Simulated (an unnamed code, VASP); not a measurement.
# TePtS in two plane-wave programs, part 2 of 3

Wanted: the spread between two codes on one cell, functional and k mesh. The cell is taken from a series of runs on this material, whose earlier steps may have relaxed, scaled, displaced or heated it; both programs get it as it stands.

VASP 6.6.1 and the unnamed code.

So far: Set-up; the unnamed code: zone-centre phonons, PBE, pair 1.

## 3. VASP: zone-centre phonons, PBE, pair 1

Level of this step: PBE; plane waves and PAW (Pt, S, Te) (VASP).

The same cell, functional and mesh now go to VASP, with its own data sets.

Lines of VASP's logs that name or quote its potential files are left out.

File INCAR:

```
SYSTEM = TePtS
PREC = Accurate
ENCUT = 500
EDIFF = 1E-08
NELM = 120
ISMEAR = 0
SIGMA = 0.01
LREAL = .FALSE.
ALGO = Normal
GGA = PE
NBANDS = 17
LASPH = .TRUE.
LORBIT = 11
LWAVE = .FALSE.
LCHARG = .FALSE.
ISIF = 2
LDIPOL = .TRUE.
IDIPOL = 3
DIPOL = 0.5 0.5 0.332
LVHAR = .TRUE.
IBRION = 8
GGA_COMPAT = .FALSE.
EFERMI = MIDGAP
NELMDL = -8
KPAR = 2
```

File POSCAR:

```
TePtS
1.0
    3.6963773488      0.0000000000      0.0000000000
   -1.8481886744      3.3001615320      0.0000000000
    0.0000000000      0.0000000000     30.0000000000
Pt S Te
1 1 1
Direct
    0.9993518208      0.9987036416      0.3351571485
    0.3304056656      0.6608113312      0.3755785439
    0.6702425136      0.3404850272      0.2859309741
```

File KPOINTS:

```
Automatic mesh
0
Gamma
9 9 1
0 0 0
```

PAW data sets: Pt, S and Te (PBE family, release 64).

Run with:

```sh
$ mpirun -np 2 vasp_std
```

Numbers of over 12 decimals in the logs are rounded to 6 here.

Log:

```text
[banner, memory and clock lines left out]
running    2 mpi-ranks, on    1 nodes
 distrk:  each k-point on    1 cores,    2 groups
 distr:  one band on    1 cores,    1 groups

 POSCAR found type information on POSCAR PtS Te
 POSCAR found :  3 types and       3 ions
 LDA part: xc-table for (Slater+PW92), standard interpolation
 POSCAR, INCAR and KPOINTS ok, starting setup
 FFT: planning ... GRIDC
 FFT: planning ... GRID_SOFT
 FFT: planning ... GRID
 WAVECAR not read
 entering main loop
       N       E                     dE             d eps       ncg     rms          rms(c)
DAV:   1     0.167095376946E+03    0.16710E+03   -0.66065E+03   850   0.873E+02
DAV:   2     0.460340006591E+01   -0.16249E+03   -0.15362E+03  1403   0.155E+02
DAV:   3    -0.148267588646E+02   -0.19430E+02   -0.19313E+02  1067   0.670E+01
DAV:   4    -0.152210248788E+02   -0.39427E+00   -0.39346E+00  1223   0.113E+01
DAV:   5    -0.152299806555E+02   -0.89558E-02   -0.89550E-02  1279   0.169E+00
DAV:   6    -0.152301325889E+02   -0.15193E-03   -0.15193E-03  1244   0.178E-01
DAV:   7    -0.152301344417E+02   -0.18529E-05   -0.18528E-05  1297   0.200E-02
DAV:   8    -0.152301344721E+02   -0.30319E-07   -0.30280E-07  1244   0.227E-03    0.138E+01
DAV:   9    -0.143566299489E+02    0.87350E+00   -0.54571E+00  1167   0.212E+01    0.888E+00
DAV:  10    -0.142647647443E+02    0.91865E-01   -0.24443E+00  1006   0.115E+01    0.355E+00
DAV:  11    -0.141799391354E+02    0.84826E-01   -0.44479E-01  1131   0.445E+00    0.676E-01
DAV:  12    -0.141784044691E+02    0.15347E-02   -0.90231E-02  1078   0.195E+00    0.462E-01
DAV:  13    -0.141771083186E+02    0.12962E-02   -0.11549E-02  1182   0.574E-01    0.235E-01
DAV:  14    -0.141771701527E+02   -0.61834E-04   -0.10902E-03  1277   0.234E-01    0.159E-01
[...]
DAV:  25    -0.141774062280E+02   -0.11309E-05   -0.20321E-08   938   0.431E-04    0.304E-04
DAV:  26    -0.141774073469E+02   -0.11189E-05   -0.24946E-08   848   0.369E-04    0.230E-04
DAV:  27    -0.141774077595E+02   -0.41269E-06   -0.62590E-09   928   0.211E-04    0.244E-04
DAV:  28    -0.141774079909E+02   -0.23136E-06   -0.18777E-09   854   0.176E-04    0.149E-04
DAV:  29    -0.141774081291E+02   -0.13821E-06   -0.11428E-09   843   0.119E-04    0.983E-05
DAV:  30    -0.141774081496E+02   -0.20452E-07    0.18057E-10   903   0.458E-05    0.525E-05
DAV:  31    -0.141774081942E+02   -0.44645E-07   -0.17723E-10   774   0.606E-05    0.222E-05
DAV:  32    -0.141774081995E+02   -0.53428E-08    0.26584E-10   828   0.242E-05
   1 F= -.14177408E+02 E0= -.14177408E+02  d E =0.000000E+00
 Linear response reoptimize wavefunctions to high precision
DAV:   1    -0.141774082130E+02   -0.13479E-07    0.23233E-10   747   0.216E-05
DAV:   2    -0.141774082130E+02    0.45475E-11    0.28002E-10   944   0.539E-06
 Linear response DOF=           9
 Linear response progress:
  Degree of freedom:   1/  9
       N       E                     dE             d eps       ncg     rms          rms(c)
RMM:   1    -0.253521969547E+00   -0.25352E+00   -0.25302E-01  2561   0.336E+00
RMM:   2    -0.247434924202E+00    0.60870E-02   -0.74664E-03  2166   0.525E-01    0.216E-01
RMM:   3    -0.247347128056E+00    0.87796E-04   -0.43221E-04  2152   0.133E-01    0.132E-01
RMM:   4    -0.248011654799E+00   -0.66453E-03   -0.74705E-04  2243   0.156E-01    0.235E-02
RMM:   5    -0.247961277727E+00    0.50377E-04   -0.51278E-05  2250   0.441E-02    0.103E-02
RMM:   6    -0.247964005637E+00   -0.27279E-05   -0.92955E-06  2323   0.169E-02    0.230E-03
RMM:   7    -0.247951966562E+00    0.12039E-04   -0.13545E-06  2431   0.735E-03    0.146E-03
RMM:   8    -0.247942380835E+00    0.95857E-05   -0.28555E-07  2382   0.213E-03    0.396E-04
RMM:   9    -0.247939045345E+00    0.33355E-05   -0.93865E-08  2465   0.995E-04    0.241E-04
RMM:  10    -0.247939733679E+00   -0.68833E-06    0.21929E-08  2472   0.439E-04    0.687E-05
RMM:  11    -0.247940258099E+00   -0.52442E-06    0.88163E-09  2535   0.174E-04    0.243E-05
[...]
RMM:  12    -0.989096514722E-01   -0.24604E-07   -0.27670E-08  2623   0.263E-05    0.516E-06
RMM:  13    -0.989096617346E-01   -0.10262E-07    0.25344E-08  2543   0.248E-05    0.162E-06
RMM:  14    -0.989096633708E-01   -0.16362E-08    0.21956E-08  2484   0.227E-05    0.784E-07
 first order change of Fermi-energy  -0.67538E-03
 force on displaced ion       2 direction 1 :  -6.517  -0.000  -0.001
 Linear response progress:
  Degree of freedom:   5/  9
       N       E                     dE             d eps       ncg     rms          rms(c)
RMM:   1    -0.101099144766E+00   -0.10110E+00    0.24308E-02  2068   0.200E+00
RMM:   2    -0.992438776039E-01    0.18553E-02   -0.28380E-03  1397   0.318E-01    0.143E-01
RMM:   3    -0.993200543584E-01   -0.76177E-04   -0.12884E-04  1374   0.707E-02    0.763E-02
RMM:   4    -0.994841557994E-01   -0.16410E-03   -0.47817E-05  1464   0.389E-02    0.131E-02
RMM:   5    -0.994834761449E-01    0.67965E-06   -0.67898E-06  1530   0.124E-02    0.689E-03
RMM:   6    -0.994715283143E-01    0.11948E-04   -0.15058E-06  1517   0.609E-03    0.287E-03
RMM:   7    -0.994638982777E-01    0.76300E-05   -0.11722E-07  1524   0.210E-03    0.935E-04
RMM:   8    -0.994686008796E-01   -0.47026E-05   -0.38261E-08  1514   0.861E-04    0.289E-04
[...]
RMM:   9    -0.129229152746E+00   -0.33118E-04   -0.83812E-07  1522   0.310E-03    0.136E-03
RMM:  10    -0.129273577193E+00   -0.44424E-04   -0.13771E-06  1532   0.340E-03    0.783E-04
RMM:  11    -0.129302152471E+00   -0.28575E-04   -0.11087E-06  1583   0.248E-03    0.309E-04
RMM:  12    -0.129306210917E+00   -0.40584E-05    0.35723E-07  1576   0.747E-04    0.211E-04
RMM:  13    -0.129309892128E+00   -0.36812E-05    0.10557E-06  1623   0.975E-04    0.132E-04
RMM:  14    -0.129309165014E+00    0.72711E-06    0.35951E-07  1634   0.404E-04    0.654E-05
[...]
RMM:  19    -0.129305717844E+00    0.17173E-06    0.10463E-07  1596   0.397E-05    0.329E-06
RMM:  20    -0.129305666351E+00    0.51493E-07    0.35607E-08  1571   0.360E-05    0.140E-06
RMM:  21    -0.129305690165E+00   -0.23814E-07    0.58474E-08  1535   0.293E-05    0.897E-07
RMM:  22    -0.129305744167E+00   -0.54002E-07    0.45343E-08  1554   0.293E-05    0.924E-07
RMM:  23    -0.129305764640E+00   -0.20473E-07    0.19460E-09  1490   0.285E-05    0.619E-07
RMM:  24    -0.129305818228E+00   -0.53588E-07    0.10748E-08  1569   0.286E-05    0.628E-07
RMM:  25    -0.129305845332E+00   -0.27103E-07    0.26573E-09  1566   0.284E-05    0.426E-07
RMM:  26    -0.129305852757E+00   -0.74257E-08    0.16725E-08  1581   0.283E-05    0.244E-07
 first order change of Fermi-energy  -0.30648E+00
 force on displaced ion       2 direction 3 :   0.000   0.096  -8.993
 Linear response progress:
  Degree of freedom:   7/  9
       N       E                     dE             d eps       ncg     rms          rms(c)
RMM:   1    -0.396427289233E-01   -0.39643E-01    0.26015E-02  3454   0.104E+00
RMM:   2    -0.394444734506E-01    0.19826E-03   -0.17332E-03  2325   0.211E-01    0.862E-02
RMM:   3    -0.394015106619E-01    0.42963E-04   -0.74415E-05  2252   0.525E-02    0.545E-02
RMM:   4    -0.393670641626E-01    0.34446E-04   -0.29715E-05  2387   0.318E-02    0.630E-03
RMM:   5    -0.393586337291E-01    0.84304E-05   -0.14909E-06  2485   0.647E-03    0.346E-03
RMM:   6    -0.393510790892E-01    0.75546E-05   -0.19967E-07  2458   0.299E-03    0.905E-04
RMM:   7    -0.393506767505E-01    0.40234E-06    0.53925E-10  2519   0.748E-04    0.593E-04
RMM:   8    -0.393505727640E-01    0.10399E-06   -0.19655E-08  2499   0.363E-04    0.284E-04
RMM:   9    -0.393504619990E-01    0.11076E-06   -0.34597E-09  2510   0.155E-04    0.834E-05
RMM:  10    -0.393504382303E-01    0.23769E-07    0.20971E-08  2549   0.619E-05    0.327E-05
RMM:  11    -0.393504429887E-01   -0.47584E-08   -0.11986E-09  2536   0.326E-05    0.840E-06
 first order change of Fermi-energy  -0.67169E-03
 force on displaced ion       3 direction 1 :  -8.503  -0.001   0.001
 Linear response progress:
  Degree of freedom:   8/  9
       N       E                     dE             d eps       ncg     rms          rms(c)
RMM:   1    -0.404226076209E-01   -0.40423E-01    0.27664E-02  2100   0.104E+00
RMM:   2    -0.401306210681E-01    0.29199E-03   -0.17945E-03  1436   0.214E-01    0.895E-02
RMM:   3    -0.400904756087E-01    0.40145E-04   -0.85427E-05  1394   0.544E-02    0.569E-02
RMM:   4    -0.400621477450E-01    0.28328E-04   -0.29286E-05  1479   0.331E-02    0.843E-03
RMM:   5    -0.400544591833E-01    0.76886E-05   -0.45134E-06  1528   0.104E-02    0.526E-03
RMM:   6    -0.400499002815E-01    0.45589E-05   -0.10577E-06  1515   0.467E-03    0.272E-03
RMM:   7    -0.400450174818E-01    0.48828E-05   -0.67418E-08  1529   0.219E-03    0.714E-04
RMM:   8    -0.400449518472E-01    0.65635E-07   -0.85743E-09  1549   0.612E-04    0.381E-04
RMM:   9    -0.400448953473E-01    0.56500E-07    0.10763E-09  1540   0.312E-04    0.134E-04
RMM:  10    -0.400448472341E-01    0.48113E-07    0.33345E-09  1553   0.105E-04    0.593E-05
RMM:  11    -0.400448254312E-01    0.21803E-07    0.10047E-08  1543   0.606E-05    0.114E-05
RMM:  12    -0.400448414513E-01   -0.16020E-07    0.51578E-09  1588   0.222E-05    0.482E-06
RMM:  13    -0.400448497104E-01   -0.82591E-08    0.11219E-08  1560   0.156E-05    0.198E-06
 first order change of Fermi-energy   0.41771E+00
 force on displaced ion       3 direction 2 :  -0.000  -8.447   0.079
 Linear response progress:
  Degree of freedom:   9/  9
       N       E                     dE             d eps       ncg     rms          rms(c)
RMM:   1    -0.807234986094E-01   -0.80723E-01    0.30629E-02  2343   0.121E+00
RMM:   2    -0.763004848954E-01    0.44230E-02   -0.30885E-03  1524   0.337E-01    0.243E-01
RMM:   3    -0.749132601893E-01    0.13872E-02   -0.15443E-02  1593   0.456E-01    0.263E-01
[... 4 lines left out ...]
RMM:   8    -0.721217552480E-01   -0.29834E-04   -0.14797E-06  1547   0.623E-03    0.348E-03
RMM:   9    -0.721536983036E-01   -0.31943E-04   -0.68061E-07  1537   0.312E-03    0.224E-03
RMM:  10    -0.722178652308E-01   -0.64167E-04   -0.16968E-06  1533   0.427E-03    0.918E-04
RMM:  11    -0.722292716779E-01   -0.11406E-04    0.50619E-07  1587   0.170E-03    0.427E-04
RMM:  12    -0.722492341461E-01   -0.19962E-04    0.12578E-06  1566   0.160E-03    0.260E-04
RMM:  13    -0.722503901211E-01   -0.11560E-05    0.80417E-07  1638   0.843E-04    0.124E-04
RMM:  14    -0.722531622290E-01   -0.27721E-05    0.28180E-07  1653   0.747E-04    0.757E-05
[...]
RMM:  19    -0.722492000651E-01    0.11619E-06    0.73013E-08  1591   0.334E-05    0.868E-06
RMM:  20    -0.722491653112E-01    0.34754E-07    0.37278E-08  1554   0.237E-05    0.224E-06
RMM:  21    -0.722492313204E-01   -0.66009E-07    0.25960E-08  1509   0.190E-05    0.204E-06
RMM:  22    -0.722493163917E-01   -0.85071E-07    0.20118E-08  1556   0.185E-05    0.154E-06
RMM:  23    -0.722493352526E-01   -0.18861E-07    0.13780E-08  1463   0.165E-05    0.873E-07
RMM:  24    -0.722493750660E-01   -0.39813E-07    0.22657E-08  1551   0.166E-05    0.793E-07
RMM:  25    -0.722494006386E-01   -0.25573E-07    0.19440E-08  1516   0.164E-05    0.589E-07
RMM:  26    -0.722494054911E-01   -0.48525E-08    0.13739E-08  1512   0.163E-05    0.287E-07
 first order change of Fermi-energy  -0.38021E+00
 force on displaced ion       3 direction 3 :   0.000   0.085  -9.721
 Linear response finished
```

Parts of OUTCAR (step 3):

```text
ion  position               nearest neighbor table
   1  0.999  0.999  0.335-   2 2.48   2 2.48   2 2.50   3 2.62   3 2.62   3 2.63
   2  0.330  0.661  0.376-   1 2.48   1 2.48   1 2.50
   3  0.670  0.340  0.286-   1 2.62   1 2.62   1 2.63

  LATTYP: Found a base centered orthorhombic cell.
 ALAT       =     3.6963773488
 B/A-ratio  =     1.7856193892
 C/A-ratio  =     8.1160544958

 Subroutine GETGRP returns: Found  2 space group operations
 (whereof  2 operations were pure point group operations)

The static configuration has the point symmetry C_1h.

 Found     25 irreducible k-points:

   k-points           NKPTS =     25   k-points in BZ     NKDIM =     25   number of bands    NBANDS=     17

   dimension x,y,z NGX =    28 NGY =   28 NGZ =  224
   dimension x,y,z NGXF=    56 NGYF=   56 NGZF=  448

   ENCUT  =  500.0 eV  36.75 Ry    6.06 a.u.   6.74  6.90 54.70*2*pi/ulx,y,z

   NELECT =      22.0000    total number of electrons

 k-points in reciprocal lattice and weights: Automatic mesh
   0.00000000  0.00000000  0.00000000       0.012
   0.11111111  0.00000000  0.00000000       0.049
   0.22222222  0.00000000  0.00000000       0.049
   0.33333333  0.00000000  0.00000000       0.049
   0.44444444  0.00000000  0.00000000       0.049
   0.00000000  0.11111111  0.00000000       0.025
   0.11111111  0.11111111  0.00000000       0.049
   0.22222222  0.11111111  0.00000000       0.049
   0.33333333  0.11111111  0.00000000       0.049
[...]
0.00000000  0.44444444  0.00000000       0.025
   0.11111111  0.44444444  0.00000000       0.025

 dipolmoment           0.000000      0.000000      0.101280 electrons x Angstroem

 average (electrostatic) potential at core
       1 -77.5614       2 -94.5670       3 -97.7767

  Total        1.3811955      0.2761376     -0.1035474      0.0000000      0.0023763      0.0000000
  in kB        6.0469029      1.2089361     -0.4533328      0.0000000      0.0104036      0.0000000
  external PRESSURE =       2.2675021 kB  Pullay stress =       0.0000000 kB

  energy-cutoff  :      500.00
  volume of cell :      365.96
      direct lattice vectors                 reciprocal lattice vectors
     3.696377349  0.000000000  0.000000000     0.270535150  0.151507735  0.000000000
    -1.848188674  3.300161532  0.000000000     0.000000000  0.303015471  0.000000000
     0.000000000  0.000000000 30.000000000     0.000000000  0.000000000  0.033333333

 POSITION                                       TOTAL-FORCE (eV/Angst)
 -----------------------------------------------------------------------------------
      1.84819      3.29588     10.05471         0.000000     -0.000263     -0.001591
     -0.00000      2.18078     11.26736        -0.000000      0.001032     -0.030624
      1.84819      1.12366      8.57793        -0.000000     -0.000769      0.032215
 -----------------------------------------------------------------------------------
    total drift:                               -0.000000     -0.000038     -0.000244

 Eigenvectors and eigenvalues of the dynamical matrix
 ----------------------------------------------------

   1 f  =    8.775499 THz    55.138087 2PiTHz  292.719144 cm-1    36.292532 meV
             X         Y         Z           dx          dy          dz
      1.848189  3.295883 10.054714    -0.000000   -0.012698    0.347678
     -0.000000  2.180784 11.267356     0.000000    0.029593   -0.936700
      1.848189  1.123656  8.577929     0.000000    0.000910    0.026004

   2 f  =    7.638963 THz    47.997020 2PiTHz  254.808379 cm-1    31.592198 meV
             X         Y         Z           dx          dy          dz
      1.848189  3.295883 10.054714    -0.431257    0.000000   -0.000000
     -0.000000  2.180784 11.267356     0.898413    0.000000    0.000000
      1.848189  1.123656  8.577929     0.082892    0.000000   -0.000000

   3 f  =    7.316352 THz    45.969993 2PiTHz  244.047223 cm-1    30.257986 meV
             X         Y         Z           dx          dy          dz
      1.848189  3.295883 10.054714    -0.000000    0.436030    0.010692
     -0.000000  2.180784 11.267356     0.000000   -0.894812   -0.030203
      1.848189  1.123656  8.577929     0.000000   -0.090278    0.003507

   4 f  =    5.296051 THz    33.276067 2PiTHz  176.657231 cm-1    21.902695 meV
             X         Y         Z           dx          dy          dz
      1.848189  3.295883 10.054714    -0.000000   -0.035363    0.550254
     -0.000000  2.180784 11.267356    -0.000000   -0.025677    0.181423
      1.848189  1.123656  8.577929     0.000000    0.056635   -0.811904

   5 f  =    5.007061 THz    31.460290 2PiTHz  167.017567 cm-1    20.707530 meV
             X         Y         Z           dx          dy          dz
      1.848189  3.295883 10.054714     0.513728    0.000000    0.000000
     -0.000000  2.180784 11.267356     0.320045    0.000000    0.000000
      1.848189  1.123656  8.577929    -0.796024   -0.000000   -0.000000

   6 f  =    4.988216 THz    31.341888 2PiTHz  166.388990 cm-1    20.629596 meV
             X         Y         Z           dx          dy          dz
      1.848189  3.295883 10.054714     0.000000   -0.508502   -0.038732
     -0.000000  2.180784 11.267356     0.000000   -0.327518   -0.015446
      1.848189  1.123656  8.577929    -0.000000    0.793121    0.058129

   7 f/i=    0.001151 THz     0.007230 2PiTHz    0.038384 cm-1     0.004759 meV
             X         Y         Z           dx          dy          dz
      1.848189  3.295883 10.054714     0.741688    0.000000    0.000000
     -0.000000  2.180784 11.267356     0.300707    0.000000    0.000000
      1.848189  1.123656  8.577929     0.599562    0.000000    0.000000

   8 f/i=    0.001407 THz     0.008839 2PiTHz    0.046926 cm-1     0.005818 meV
             X         Y         Z           dx          dy          dz
      1.848189  3.295883 10.054714    -0.000000    0.741546    0.000637
     -0.000000  2.180784 11.267356    -0.000000    0.300844    0.000285
      1.848189  1.123656  8.577929    -0.000000    0.599668    0.000512

   9 f/i=    0.148043 THz     0.930181 2PiTHz    4.938180 cm-1     0.612256 meV
             X         Y         Z           dx          dy          dz
      1.848189  3.295883 10.054714     0.000000    0.001261   -0.758107
     -0.000000  2.180784 11.267356     0.000000   -0.000699   -0.297537
      1.848189  1.123656  8.577929     0.000000    0.000234   -0.580296

 ELASTIC MODULI CONTR FROM IONIC RELAXATION (kBar)
 Direction    XX          YY          ZZ          XY          YZ          ZX
 --------------------------------------------------------------------------------
 XX        -169.9683    -90.1047   -148.6162      0.0000     75.8533     -0.0000
 YY         -90.1047   -156.0875   -146.4787      0.0000    -60.8721     -0.0000
 ZZ        -148.6162   -146.4787   -176.3958      0.0000      1.7109     -0.0000
 XY           0.0000      0.0000      0.0000    -42.8329      0.0000     70.7163
 YZ          75.8533    -60.8721      1.7109      0.0000   -132.7455     -0.0000
 ZX          -0.0000     -0.0000     -0.0000     70.7163     -0.0000   -119.2852
 --------------------------------------------------------------------------------

 vacuum level on the upper side and lower side of the slab         2.969         1.466
```

## 4. Differences

Known differences besides the potentials themselves: fixed occupations in the unnamed code, narrow Gaussian smearing in VASP; the unnamed code cuts the interaction across the vacuum, VASP repeats the sheet with a dipole correction; the data sets hold 40 valence electrons in the unnamed code (on its PAW soft_1 files) and 22 in VASP; the cutoff is 420 eV in the unnamed code and 500 eV in VASP. Total energies have different zeros and are not compared.

The two programs side by side:

| quantity | unnamed code | VASP | difference |
| --- | --- | --- | --- |
| optical mode 1 (cm⁻¹) | 166.9 | 166.4 | +0.33 % |
| optical mode 2 (cm⁻¹) | 167.6 | 167.0 | +0.34 % |
| optical mode 3 (cm⁻¹) | 177.4 | 176.7 | +0.42 % |
| optical mode 4 (cm⁻¹) | 245.1 | 244.0 | +0.44 % |
| optical mode 5 (cm⁻¹) | 255.9 | 254.8 | +0.45 % |
| optical mode 6 (cm⁻¹) | 291.4 | 292.7 | -0.44 % |

Modes are paired by rising frequency, not by their patterns, so a pair may set unlike modes beside each other; they are those without the splitting of longitudinal modes. With vacuum in the cell, a pressure given here is an average over mostly empty space and none of the material.

## A check: the dipole correction in a response run

The input of VASP's phonon run in step 3 combines linear response (IBRION = 8) with the dipole correction (LDIPOL). VASP doesn't warn of that, but in this version the combination can spoil the modes that move atoms along the normal.

The rerun leaves the dipole correction out. Changes to INCAR:

```diff
-LDIPOL = .TRUE.
-IDIPOL = 3
-DIPOL = 0.5 0.5 0.332
-LVHAR = .TRUE.
-KPAR = 2
+KPAR = 8
```

KPAR shares the k points among the ranks. The runs side by side:

| run | LDIPOL |
| --- | --- |
| first run | on |
| rerun | off |
| finite displacements | on |

The modes in cm⁻¹, with imaginary ones negative and each column sorted, so that a row need not be the same vibration throughout:

| no. | first run | rerun | finite displacements | unnamed code, unchanged |
| --- | --- | --- | --- | --- |
| 1 | -4.9 | -0.1 | 0.0 | 0.0 |
| 2 | 0.0 | 0.0 | 0.0 | 0.0 |
| 3 | 0.0 | 0.0 | 0.0 | 0.0 |
| 4 | 166.4 | 166.4 | 166.4 | 166.9 |
| 5 | 167.0 | 167.0 | 167.1 | 167.6 |
| 6 | 176.7 | 177.5 | 177.3 | 177.4 |
| 7 | 244.0 | 244.1 | 244.1 | 245.1 |
| 8 | 254.8 | 254.8 | 254.9 | 255.9 |
| 9 | 292.7 | 291.1 | 291.2 | 291.4 |

Finite displacements (IBRION = 6) are an independent check, and do work with the dipole correction. Row by row, the rerun and that check differ by at most 0.3 cm⁻¹. The first run was on 2 MPI ranks of Intel Xeon Platinum 8259CL at 2.50GHz (Skylake/Cascade Lake), shared host. The new runs used another build of VASP 6.6.1, on 8 MPI ranks of AMD EPYC (Zen 3) in a virtual machine, shared host.

Row by row, the first run and the rerun differ by at most 4.9 cm⁻¹. Row by row, the rerun and the unnamed code differ by at most 1.2 cm⁻¹. The other numbers above are still those of the first settings.

[end of part 2 of 3]

[Lines on the potential files, build, host, timing and source positions are cut from VASP's logs without a mark.]

[Logs are printed without paths, hosts, clocks, repeated set-up lines and the standing remarks that a program may print on its own settings, such as how far it seeks lower states.]

[Hosts, paths, dates, database ids (printed as entryN), source tags and the programs' standing remarks are cut or masked in the printed files.]
